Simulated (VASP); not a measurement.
MgO:

```
CELL_PARAMETERS angstrom
2.84988 0.00000 0.00000
-1.42494 2.46807 0.00000
0.00000 0.00000 2.63948
ATOMIC_POSITIONS crystal
Mg 0.00000 0.00000 0.00000
O 0.33333 0.66667 0.50000
```

This cell differs from its parent crystal: strain -0.030 along x and y, -0.015 along z.

Base run:

- Program: VASP 6.6.1
- Functional: LDA
- Potentials or basis: VASP PAW LDA potentials, release 64 (Mg_sv, O)
- Cutoff: 600 eV
- k mesh: 9 × 9 × 8
- Occupations: gaussian, width 0.05 eV
- Spin: no spin polarisation

Its results: band gap on the k mesh 3.58 eV, indirect (least direct gap 4.09 eV); pressure 1.3 GPa.

Task: The run is repeated on the same cell with these changes: potentials or basis from VASP PAW LDA potentials, release 64 (Mg_sv, O) to VASP PAW LDA potentials, release 64 (Mg, O); cutoff from 600 eV to 520 eV; further incar settings from ALGO = Normal; EDIFF = 1e-06; NBANDS = 15 to ALGO = Normal; EDIFF = 1e-06; NBANDS = 11; valence electrons from 16 to 8. What comes out?

Result: Band gap on the k mesh 3.55 eV, indirect (least direct gap 4.07 eV); pressure -0.7 GPa.

Caveats: the cutoff is under 1.25 times the usual one of these potentials, so pressure, stress and relaxed cells hold a basis-set (Pulay) error (some runs).

A k mesh can miss the band edges.

A second look at the settings:

There is a fault in the input of one of the VASP runs behind these results (MgO, LDA, 9×9×8 mesh, Mg_sv). ENCUT = 600 eV leaves little margin over the default cutoff (ENMAX) of the Mg_sv potential. An incomplete basis shows most in the stress, where it acts as a false pressure (Pulay stress), and so also in a relaxed cell. The usual choice for stresses is about 1.3 times the largest ENMAX.

So the calculation was run again with this line in the INCAR, and nothing else changed:

```
ENCUT = 650
```

|  | first run | second run |
| --- | --- | --- |
| pressure (GPa) | 1.28 | 0.92 |
| gap on the k mesh (eV) | 3.58 | 3.57 |

With the change the pressure falls by 0.36 GPa. As far as this setting goes, the second run's values are the better ones. The other settings and the input cell are as before, and weren't tested.

Both runs used VASP 6.6.1, the later one in a build with local bug fixes that don't change this comparison. The second took 7.3 s on one core of an Intel Xeon 6975P-C, on a shared host.

The runs were launched with `mpirun -np 1 vasp_std > vasp.out`.
